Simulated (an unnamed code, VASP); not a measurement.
## As in two plane-wave programs

One calculation is typed for both programs; each brings its own data sets. How far apart do they land? The cell is taken from a series of runs on this material, whose earlier steps may have relaxed, scaled, displaced or heated it; both programs get it as it stands.

Method: plane waves, with VASP 6.6.1 beside it; PBE, in the unnamed code.

**1. Set-up**

The cell holds 2 atoms: 2 As. Cell: a = 3.606 Å, b = 3.715 Å, c = 26.580 Å, α = 90.0°, β = 90.0°, γ = 119.0°. Vacuum lies along c.

**2. VASP: zone-centre phonons, PBE, pair 1**

Second derivatives magnify differences that forces hide, and they need a tight electronic threshold.

Lines of VASP's logs that name or quote its potential files are left out.

INCAR reads:

```
SYSTEM = As
PREC = Accurate
ENCUT = 500
EDIFF = 1E-08
NELM = 120
ISMEAR = 0
SIGMA = 0.01
LREAL = .FALSE.
ALGO = Normal
GGA = PE
NBANDS = 11
LORBIT = 11
LWAVE = .FALSE.
LCHARG = .FALSE.
ISIF = 2
LDIPOL = .TRUE.
IDIPOL = 3
DIPOL = 0.5 0.5 0.376
LVHAR = .TRUE.
IBRION = 8
LASPH = .TRUE.
GGA_COMPAT = .FALSE.
EFERMI = MIDGAP
NELMDL = -8
KPAR = 2
```

POSCAR reads:

```
As
1.0
    3.6062387400      0.0000000000      0.0000000000
   -1.8031193700      3.2480181353      0.0000000000
    0.0000000000      0.0000000000     26.5800000000
As
2
Direct
    0.3343549064      0.6687098128      0.4020240268
    0.6656450936      0.3312901872      0.3504214209
```

KPOINTS reads:

```
Automatic mesh
0
Gamma
9 9 1
0 0 0
```

Potentials, in the order of the species: As (PBE family, release 64).

Started as:

```
> mpirun -np 2 vasp_std
```

Numbers of over 12 decimals in the logs are rounded to 6 here.

Log:

```text
[banner, memory and clock lines left out]
running    2 mpi-ranks, on    1 nodes
 distrk:  each k-point on    1 cores,    2 groups
 distr:  one band on    1 cores,    1 groups

 POSCAR found type information on POSCAR As
 POSCAR found :  1 types and       2 ions
 LDA part: xc-table for (Slater+PW92), standard interpolation
 POSCAR, INCAR and KPOINTS ok, starting setup
 FFT: planning ... GRIDC
 FFT: planning ... GRID_SOFT
 FFT: planning ... GRID
 WAVECAR not read
 entering main loop
       N       E                     dE             d eps       ncg     rms          rms(c)
DAV:   1     0.634703620673E+02    0.63470E+02   -0.26939E+03   550   0.558E+02
DAV:   2    -0.267445493859E+01   -0.66145E+02   -0.57896E+02   895   0.907E+01
DAV:   3    -0.928974892246E+01   -0.66153E+01   -0.66021E+01   841   0.398E+01
DAV:   4    -0.936142497509E+01   -0.71676E-01   -0.71655E-01   719   0.487E+00
DAV:   5    -0.936198236837E+01   -0.55739E-03   -0.55739E-03   793   0.461E-01
DAV:   6    -0.936198443852E+01   -0.20702E-05   -0.20702E-05   742   0.255E-02
DAV:   7    -0.936198445722E+01   -0.18699E-07   -0.18639E-07   821   0.232E-03
DAV:   8    -0.936198445733E+01   -0.10618E-09   -0.33838E-10   781   0.125E-04    0.315E+00
DAV:   9    -0.932545131090E+01    0.36533E-01   -0.18384E-02   628   0.730E-01    0.189E+00
DAV:  10    -0.930489042031E+01    0.20561E-01   -0.39935E-02   653   0.108E+00    0.121E-01
DAV:  11    -0.930497564047E+01   -0.85220E-04   -0.18200E-03   763   0.232E-01    0.515E-02
DAV:  12    -0.930488888889E+01    0.86752E-04   -0.28007E-04   728   0.954E-02    0.187E-02
DAV:  13    -0.930487660862E+01    0.12280E-04   -0.25468E-05   774   0.251E-02    0.896E-03
DAV:  14    -0.930489888984E+01   -0.22281E-04   -0.31121E-05   656   0.213E-02    0.618E-03
[...]
DAV:  19    -0.930507421740E+01   -0.94571E-05   -0.50867E-07   739   0.161E-03    0.397E-04
DAV:  20    -0.930508086129E+01   -0.66439E-05   -0.17557E-07   710   0.110E-03    0.174E-04
DAV:  21    -0.930508266665E+01   -0.18054E-05   -0.35466E-08   671   0.476E-04    0.599E-05
DAV:  22    -0.930508372080E+01   -0.10541E-05   -0.20667E-08   687   0.320E-04    0.836E-05
DAV:  23    -0.930508395145E+01   -0.23065E-06   -0.32352E-09   778   0.132E-04    0.153E-05
DAV:  24    -0.930508403397E+01   -0.82528E-07   -0.57076E-10   679   0.681E-05    0.903E-06
DAV:  25    -0.930508405303E+01   -0.19056E-07    0.39984E-10   627   0.296E-05    0.393E-06
DAV:  26    -0.930508405682E+01   -0.37899E-08    0.55985E-10   480   0.105E-05
   1 F= -.93050841E+01 E0= -.93050841E+01  d E =0.000000E+00
 Linear response reoptimize wavefunctions to high precision
DAV:   1    -0.930508405783E+01   -0.10064E-08    0.57222E-10   663   0.516E-06
DAV:   2    -0.930508405780E+01    0.21600E-10    0.57002E-10   437   0.934E-07
 Linear response DOF=           3
 Linear response progress:
  Degree of freedom:   1/  3
       N       E                     dE             d eps       ncg     rms          rms(c)
RMM:   1    -0.390379577236E-01   -0.39038E-01    0.36147E-02  2186   0.106E+00
RMM:   2    -0.378392799591E-01    0.11987E-02   -0.17007E-03  1462   0.244E-01    0.564E-02
RMM:   3    -0.378103865987E-01    0.28893E-04   -0.47769E-05  1464   0.429E-02    0.330E-02
RMM:   4    -0.378017006217E-01    0.86860E-05   -0.15181E-05  1575   0.287E-02    0.353E-03
RMM:   5    -0.377968018946E-01    0.48987E-05   -0.24597E-07  1640   0.459E-03    0.930E-04
RMM:   6    -0.377940302047E-01    0.27717E-05    0.14734E-08  1675   0.117E-03    0.299E-04
RMM:   7    -0.377928046788E-01    0.12255E-05    0.15611E-08  1669   0.529E-04    0.524E-05
RMM:   8    -0.377928535525E-01   -0.48874E-07    0.65068E-09  1739   0.861E-05    0.274E-05
RMM:   9    -0.377928839839E-01   -0.30431E-07    0.32380E-09  1675   0.474E-05    0.954E-06
RMM:  10    -0.377928718828E-01    0.12101E-07    0.21379E-09  1702   0.271E-05    0.220E-06
RMM:  11    -0.377928742822E-01   -0.23994E-08    0.27415E-09  1704   0.553E-06    0.597E-07
 first order change of Fermi-energy  -0.63768E-03
 force on displaced ion       1 direction 1 :  -7.605   0.001   0.001
 Linear response progress:
  Degree of freedom:   2/  3
       N       E                     dE             d eps       ncg     rms          rms(c)
RMM:   1    -0.393699012290E-01   -0.39370E-01    0.39936E-02  1327   0.107E+00
RMM:   2    -0.384238548143E-01    0.94605E-03   -0.17570E-03   906   0.248E-01    0.572E-02
RMM:   3    -0.383977485522E-01    0.26106E-04   -0.55507E-05   877   0.435E-02    0.334E-02
RMM:   4    -0.383920267059E-01    0.57218E-05   -0.18696E-05   962   0.296E-02    0.369E-03
RMM:   5    -0.383852108400E-01    0.68159E-05   -0.63975E-07   991   0.456E-03    0.134E-03
RMM:   6    -0.383809566694E-01    0.42542E-05   -0.10287E-07  1003   0.164E-03    0.402E-04
RMM:   7    -0.383797280094E-01    0.12287E-05   -0.41593E-09  1039   0.441E-04    0.166E-04
RMM:   8    -0.383792953761E-01    0.43263E-06   -0.26461E-09  1039   0.323E-04    0.323E-05
RMM:   9    -0.383793313268E-01   -0.35951E-07   -0.60624E-10  1047   0.726E-05    0.875E-06
RMM:  10    -0.383793171384E-01    0.14188E-07   -0.20948E-10  1068   0.233E-05    0.360E-06
RMM:  11    -0.383793146729E-01    0.24655E-08   -0.12026E-10  1035   0.115E-05    0.184E-06
 first order change of Fermi-energy   0.14164E+01
 force on displaced ion       1 direction 2 :   0.000  -7.035  -0.346
 Linear response progress:
  Degree of freedom:   3/  3
       N       E                     dE             d eps       ncg     rms          rms(c)
RMM:   1    -0.619415562490E-01   -0.61942E-01    0.24580E-02  1283   0.937E-01
RMM:   2    -0.606973337320E-01    0.12442E-02   -0.12621E-03  1022   0.214E-01    0.143E-01
RMM:   3    -0.586867902091E-01    0.20105E-02   -0.35423E-03  1009   0.188E-01    0.850E-02
[... 8 lines left out ...]
RMM:  12    -0.584525490709E-01    0.27245E-05   -0.34132E-07  1107   0.105E-03    0.109E-04
RMM:  13    -0.584500365765E-01    0.25125E-05   -0.99464E-08  1092   0.527E-04    0.747E-05
RMM:  14    -0.584486382684E-01    0.13983E-05   -0.27601E-08  1105   0.263E-04    0.293E-05
RMM:  15    -0.584480577079E-01    0.58056E-06   -0.76941E-09  1095   0.118E-04    0.119E-05
RMM:  16    -0.584482058434E-01   -0.14814E-06   -0.70706E-09  1078   0.525E-05    0.708E-06
RMM:  17    -0.584483208341E-01   -0.11499E-06   -0.80275E-09  1100   0.321E-05    0.576E-06
RMM:  18    -0.584488269662E-01   -0.50613E-06   -0.94813E-10  1097   0.265E-05    0.218E-06
RMM:  19    -0.584488789437E-01   -0.51978E-07   -0.75499E-09   981   0.528E-06    0.150E-06
RMM:  20    -0.584490467850E-01   -0.16784E-06   -0.70607E-10   997   0.778E-06    0.732E-07
RMM:  21    -0.584490714989E-01   -0.24714E-07   -0.46521E-11   933   0.258E-06    0.502E-07
RMM:  22    -0.584490915292E-01   -0.20030E-07    0.43538E-10   911   0.291E-06    0.216E-07
RMM:  23    -0.584490921830E-01   -0.65377E-09   -0.45622E-10   862   0.196E-06    0.180E-07
 first order change of Fermi-energy   0.37752E+01
 force on displaced ion       1 direction 3 :   0.000  -0.349 -12.226
 Linear response finished
```

OUTCAR, selected parts (step 2):

```text
ion  position               nearest neighbor table
   1  0.334  0.669  0.402-   2 2.52   2 2.52   2 2.55
   2  0.666  0.331  0.350-   1 2.52   1 2.52   1 2.55

  LATTYP: Found a base centered orthorhombic cell.
 ALAT       =     3.6062387400
 B/A-ratio  =     1.8013328398
 C/A-ratio  =     7.3705602752

 Subroutine GETGRP returns: Found  4 space group operations
 (whereof  2 operations were pure point group operations)

The static configuration has the point symmetry C_1h.
 The point group associated with its full space group is C_2h.

 Found     25 irreducible k-points:

   k-points           NKPTS =     25   k-points in BZ     NKDIM =     25   number of bands    NBANDS=     11

   dimension x,y,z NGX =    28 NGY =   28 NGZ =  196
   dimension x,y,z NGXF=    56 NGYF=   56 NGZF=  392

   ENCUT  =  500.0 eV  36.75 Ry    6.06 a.u.   6.58  6.77 48.46*2*pi/ulx,y,z

   NELECT =      10.0000    total number of electrons

 k-points in reciprocal lattice and weights: Automatic mesh
   0.00000000  0.00000000  0.00000000       0.012
   0.11111111  0.00000000  0.00000000       0.049
   0.22222222  0.00000000  0.00000000       0.049
   0.33333333  0.00000000  0.00000000       0.049
   0.44444444  0.00000000  0.00000000       0.049
   0.00000000  0.11111111  0.00000000       0.025
   0.11111111  0.11111111  0.00000000       0.049
   0.22222222  0.11111111  0.00000000       0.049
   0.33333333  0.11111111  0.00000000       0.049
[...]
0.00000000  0.44444444  0.00000000       0.025
   0.11111111  0.44444444  0.00000000       0.025

 dipolmoment           0.000000      0.000000      0.000000 electrons x Angstroem

 average (electrostatic) potential at core
       1 -58.2870       2 -58.2870

  Total       -0.1623075     -1.2969498      0.1005862      0.0000000      0.0048701      0.0000000
  in kB       -0.8352593     -6.6743022      0.5176319      0.0000000      0.0250621      0.0000000
  external PRESSURE =      -2.3306432 kB  Pullay stress =       0.0000000 kB

  energy-cutoff  :      500.00
  volume of cell :      311.33
      direct lattice vectors                 reciprocal lattice vectors
     3.606238740  0.000000000  0.000000000     0.277297226  0.153940027  0.000000000
    -1.803119370  3.248018135  0.000000000     0.000000000  0.307880054  0.000000000
     0.000000000  0.000000000 26.580000000     0.000000000  0.000000000  0.037622272

 POSITION                                       TOTAL-FORCE (eV/Angst)
 -----------------------------------------------------------------------------------
      0.00000      2.17198     10.68580         0.000000      0.003466      0.074809
      1.80312      1.07604      9.31420         0.000000     -0.003466     -0.074809
 -----------------------------------------------------------------------------------
    total drift:                               -0.000000      0.000000      0.000001

 Eigenvectors and eigenvalues of the dynamical matrix
 ----------------------------------------------------

   1 f  =    8.939406 THz    56.167943 2PiTHz  298.186477 cm-1    36.970395 meV
             X         Y         Z           dx          dy          dz
      0.000000  2.171982 10.685799     0.000000    0.047014    0.705542
      1.803119  1.076037  9.314201     0.000000   -0.047014   -0.705542

   2 f  =    7.044041 THz    44.259018 2PiTHz  234.963930 cm-1    29.131801 meV
             X         Y         Z           dx          dy          dz
      0.000000  2.171982 10.685799    -0.707107    0.000000   -0.000000
      1.803119  1.076037  9.314201     0.707107    0.000000   -0.000000

   3 f  =    6.763356 THz    42.495417 2PiTHz  225.601261 cm-1    27.970979 meV
             X         Y         Z           dx          dy          dz
      0.000000  2.171982 10.685799     0.000000    0.705542   -0.047014
      1.803119  1.076037  9.314201     0.000000   -0.705542    0.047014

   4 f  =    0.000000 THz     0.000001 2PiTHz    0.000004 cm-1     0.000000 meV
             X         Y         Z           dx          dy          dz
      0.000000  2.171982 10.685799    -0.051675    0.696382    0.111272
      1.803119  1.076037  9.314201    -0.051675    0.696382    0.111272

   5 f/i=    0.000000 THz     0.000000 2PiTHz    0.000001 cm-1     0.000000 meV
             X         Y         Z           dx          dy          dz
      0.000000  2.171982 10.685799     0.705210    0.050555    0.011111
      1.803119  1.076037  9.314201     0.705210    0.050555    0.011111

   6 f/i=    0.000000 THz     0.000001 2PiTHz    0.000004 cm-1     0.000000 meV
             X         Y         Z           dx          dy          dz
      0.000000  2.171982 10.685799     0.002987    0.111786   -0.698208
      1.803119  1.076037  9.314201     0.002987    0.111786   -0.698208

 ELASTIC MODULI CONTR FROM IONIC RELAXATION (kBar)
 Direction    XX          YY          ZZ          XY          YZ          ZX
 --------------------------------------------------------------------------------
 XX         -18.3312    -11.6518    -40.0847      0.0000    -17.6609      0.0000
 YY         -11.6518    -17.1254    -41.9863     -0.0000      9.5264     -0.0000
 ZZ         -40.0847    -41.9863   -115.6896      0.0000     -3.3729      0.0000
 XY           0.0000     -0.0000      0.0000     -6.6657      0.0000    -21.5852
 YZ         -17.6609      9.5264     -3.3729      0.0000    -61.3245      0.0000
 ZX           0.0000     -0.0000      0.0000    -21.5852      0.0000    -69.8988
 --------------------------------------------------------------------------------

 vacuum level on the upper side and lower side of the slab         1.367         1.367
```

The gap is read on the k-mesh alone, so it is an upper bound where the band edges lie off the mesh. Energies printed during the response cycles are not total energies of the cell.

**3. The unnamed code: zone-centre phonons, PBE, pair 1**

The unnamed code runs on its PAW soft_1 files.

The same cell, functional and mesh now go to the unnamed code, which takes its cutoff from its data sets.

input.yaml reads:

```yaml
crystal:
  lattice:
    - [3.60623874, 0.0, 0.0]
    - [-1.80311937, 3.2480181353, 0.0]
    - [0.0, 0.0, 26.58]
  atoms:
    - { symbol: As, position: [0.3343549064, 0.6687098128, 0.4020240268] }
    - { symbol: As, position: [0.6656450936, 0.3312901872, 0.3504214209] }
  periodic: [true, true, false]
kpoints:
  mp_grid: { grid: [9, 9, 1] }
hamiltonian:
  xc: pbe
  pseudopotentials: { kind: paw, paw: { folder: soft_1 } }
scf:
  occupations: { method: fixed }
output:
  eigenvalues: true
phonons:
  method: dfpt
```

Started as:

```
> dft run input.yaml --threads 4 --pin off --max-ram 16384MiB --backend cpu --events-out ev --progress --plain --runs-dir out
```

Log:

```text
Warning: crystal.symmetry: narrowed to the stabiliser of the run's FFT grids — unitary ops 4 → 2. A phonons.method: dfpt run fills in the rows of the dynamical matrix that it does not solve by its symmetry operations, which is exact only for operations that map its FFT grids onto themselves: filled in by any other, the frequencies could depend on the order in which like atoms are typed, or, by more than the grids' own error, on where the crystal sits among the grids' points. Excluded: 2 operations. The run can therefore solve more perturbations, solve them on more k-points, or both, and cost more. [rest of the remark cut]
Engine: dft, x86_64-unknown-linux-gnu
Pseudopotentials: kind: paw
Pseudopotential: As, paw, valence charge 15, recommended cutoff 420 eV (normal), soft_1/As.paw
Functional definition: PBE
  parameter kappa = 0.804
  parameter beta = 0.066725
  exchange = pbe_x(kappa = kappa, mu = beta*pi^2/3)
  correlation = pbe_c(beta = beta)
Crystal: 2 atoms, lattice volume = 311.335 Å³
Basis set: ecut = 420 eV, 6089 PW (Γ), exchange–correlation on 50×50×360 points (8 copies of the dense FFT grid, shifted against one another)
Bands: 19, of which v1, the nominal top of the filled ones, is band 15 counted from 1 (14 counted from 0)
Symmetry: 4 space group operations
k-points: 25 of 81 (irreducible under 2 space group operations, time reversal used)
Non-local potential: As, projectors of the file, l = 0: 2, l = 1: 2, l = 2: 3, l = 3: 1
PAW form: soft (Blöchl's): semilocal exchange-correlation on the pseudo side does not see the compensation charge
PAW one-centre angular grid: As, 590 points (default); XC on 64 Gauss nodes
Initial density: superposition of atomic densities (neutral atoms: chi_scale 0, normalization atom)
Initial wavefunctions: pseudopotential atomic-orbital guess
Functional: x = pbe(κ = 0.804, μ = 0.219515), c = pbe(β = 0.066725)
iter 1 solved again at ethr=9.26e-4 eV; its pass at ethr=3.10e-3 eV (dr2=2.78e-1 eV) is discarded
SCF iter   1: F=—  HF=-9712.294610 eV  |F-HF|=—  |Δ(HF+E_count)|=         —  Δρ=1.07e-2  dr2=2.80e-1  ethr=9.26e-4  ⟨swp⟩=2.0  Hψ=2982  notcnv=0  defer=39
preconditioner: auto → none  [insulator: Δε(μ)=1.614 eV  Ē_g=9.427 eV  n_scr=14 (ndim 8)  ℏωp=6.7 eV  f_vac=0.788  ε∞_Penn≈1.5]
SCF iter   2: F=—  HF=-9712.256443 eV  |F-HF|=—  |Δ(HF+E_count)|=   3.82e-2  Δρ=5.04e-3  dr2=5.13e-2  ethr=9.26e-4  ⟨swp⟩=2.8  Hψ=618  notcnv=0  defer=50
SCF iter   3: F=—  HF=-9712.252991 eV  |F-HF|=—  |Δ(HF+E_count)|=   3.45e-3  Δρ=6.77e-4  dr2=1.12e-3  ethr=1.71e-4  ⟨swp⟩=2.8  Hψ=726  notcnv=0  defer=50
SCF iter   4: F=—  HF=-9712.252647 eV  |F-HF|=—  |Δ(HF+E_count)|=   3.45e-4  Δρ=2.16e-4  dr2=6.96e-5  ethr=3.75e-6  ⟨swp⟩=3.2  Hψ=1060  notcnv=0  defer=50
SCF iter   5: F=—  HF=-9712.252651 eV  |F-HF|=—  |Δ(HF+E_count)|=   4.67e-6  Δρ=4.81e-5  dr2=2.31e-6  ethr=2.32e-7  ⟨swp⟩=3.3  Hψ=783  notcnv=0  defer=50
SCF iter   6: F=—  HF=-9712.252657 eV  |F-HF|=—  |Δ(HF+E_count)|=   5.51e-6  Δρ=6.75e-6  dr2=1.79e-7  ethr=7.69e-9  ⟨swp⟩=2.7  Hψ=935  notcnv=0  defer=44
SCF iter   7: F=—  HF=-9712.252657 eV  |F-HF|=—  |Δ(HF+E_count)|=   8.14e-8  Δρ=8.26e-7  dr2=1.31e-9  ethr=5.96e-10  ⟨swp⟩=3.0  Hψ=952  notcnv=0  defer=44
SCF iter   8: F=-9712.252657 eV  HF=-9712.252657 eV  |F-HF|=2.07e-10  |Δ(HF+E_count)|=  8.06e-10  Δρ=2.10e-7  dr2=9.42e-11  ethr=1.00e-12  ⟨swp⟩=19.2  Hψ=4531  notcnv=0
SCF 1 converged in 8 iterations: F = -9712.252657 eV  dr2 = 9.42e-11
  greatest PAW one-centre occupation: 0.999 electrons in one spin orbital (limit 2), on the As atom at site 1 (counted from 0), in its partial waves of l = 2
DFPT response loops at Γ: preconditioner auto → none (the input reference at scf.mixing.eps_inf says where Resta's filter doesn't serve); β = 0.50; Broyden in place of MSR1
SCF converged after 8 iterations
Free energy (F): -9712.252657 eV
Harris-Foulkes:  -9712.252657 eV  (|F-HF|=2.07e-10)
Internal energy: -9712.252657 eV  (E = F + TS)
E sigma→0 (E₀):  -9712.252657 eV
Fermi energy:    -5.433806 eV
--- Per-component energies (eV) ---
  E_band       = -914.874136
  E_kinetic    = 191.332436
  E_local      = -43646.036251  (includes V_loc(G=0)·N_el)
  E_nonlocal   = -786.043419
  E_hartree    = 21847.706753
  E_xc         = -139.071300
  E_vxc        = -144.997780  (∫ρ·V_xc dr)
  E_paw        = -4026.742018  (= ΣΔE_a)
  E_vpaw       = -224.542889  (= ΣTr[D̂ρ^β])
  E_aug_tail   = -0.000009  (compensation charges beyond the density's cutoff)
  E_ewald      = 16846.601150
  E_smearing   = -0.000000  (= −TS)
  E_closure    = 0.000000  (closes the sum)
  Σ components = -9712.252657   (vs F -9712.252657, Δ=0.00e0)
--- Band table (eV; the first three rows and the last of 25) ---
  k-point 0: bands = [... 11 lower, -12.4593, -5.8196, -5.6686, -5.4338, -3.8555, -2.1618, -1.9441, -0.4986]
  k-point 1: bands = [... 11 lower, -12.4822, -6.9679, -5.7191, -5.7063, -2.8678, -2.3390, -1.6344, -0.3089]
  k-point 2: bands = [... 11 lower, -12.6998, -8.3382, -6.2739, -5.7147, -3.4081, -1.3736, -1.1172, 0.1276]
  k-point 24: bands = [... 11 lower, -13.7048, -8.6397, -8.4054, -6.0879, -2.3777, -2.2876, -1.0821, 1.3306]
--- Phonons (Γ-DFPT): 6 representative perturbations + reference, on 25 of 81 k-points (Σ response iterations 20) ---
  ASR residual: 1.956e-4 → 0.000e0 eV/Å²; symmetrization residual: 4.147e-6 eV/Å²
  The last average, over the group as it would stand without the narrowing to the FFT grids, took up to 1.776e-15 eV/Å² of the zone centre's force constants
  ASR residual per site (eV/Å²): 1.96e-4 1.95e-4
  Γ frequencies (cm⁻¹): 0.00 0.00 0.00 223.34 232.66 295.17
  non-analytic LO–TO correction: not included (Born effective charges unavailable; polar crystals: no LO–TO splitting at Γ)
```

Wall time 17 s (4 threads of Intel Xeon Platinum 8488C (Sapphire Rapids), shared host); peak memory 0.99 GiB.

The column dr2 measures how far the density is from self-consistency, as an energy; F and HF (Harris–Foulkes) agree once it is small.

**A check: the dipole correction in a response run**

The input of VASP's phonon run in step 2 combines linear response (IBRION = 8) with the dipole correction (LDIPOL). VASP doesn't warn of that, but in this version the combination can spoil the modes that move atoms along the normal.

The rerun leaves the dipole correction out. Changes to INCAR:

```diff
-LDIPOL = .TRUE.
-IDIPOL = 3
-DIPOL = 0.5 0.5 0.376
-LVHAR = .TRUE.
-KPAR = 2
+KPAR = 4
```

KPAR shares the k points among the ranks. Before and after:

| run | LDIPOL |
| --- | --- |
| first run | on |
| rerun | off |
| finite displacements | on |

The modes in cm⁻¹, with imaginary ones negative and each column sorted, so that a row need not be the same vibration throughout:

| no. | first run | rerun | finite displacements | unnamed code, unchanged |
| --- | --- | --- | --- | --- |
| 1 | 0.0 | 0.0 | 0.0 | 0.0 |
| 2 | 0.0 | 0.0 | 0.0 | 0.0 |
| 3 | 0.0 | 0.0 | 0.0 | 0.0 |
| 4 | 225.6 | 225.6 | 225.6 | 223.3 |
| 5 | 235.0 | 235.0 | 234.9 | 232.7 |
| 6 | 298.2 | 298.1 | 298.1 | 295.2 |

Finite displacements (IBRION = 6) are an independent check, and do work with the dipole correction. Row by row, the rerun and that check differ by at most 0.1 cm⁻¹. The first run was on 2 MPI ranks of Intel Xeon Platinum 8259CL at 2.50GHz (Skylake/Cascade Lake), shared host. The new runs used another build of VASP 6.6.1, on 4 MPI ranks of AMD EPYC (Zen 4) in a virtual machine, shared host.

Row by row, the first run and the rerun differ by at most 0.2 cm⁻¹. Row by row, the rerun and the unnamed code differ by at most 2.9 cm⁻¹. The other numbers above are still those of the first settings.

(Continued in part 2 of 2.)

[Lines on the potential files, build, host, timing and source positions are cut from VASP's logs without a mark.]

[Logs are printed without paths, hosts, clocks, repeated set-up lines and the standing remarks that a program may print on its own settings, such as how far it seeks lower states.]

[Hosts, paths, dates, database ids (printed as entryN), source tags and the programs' standing remarks are cut or masked in the printed files.]

[VASP runs that did not converge can be left out without a line of their own.]
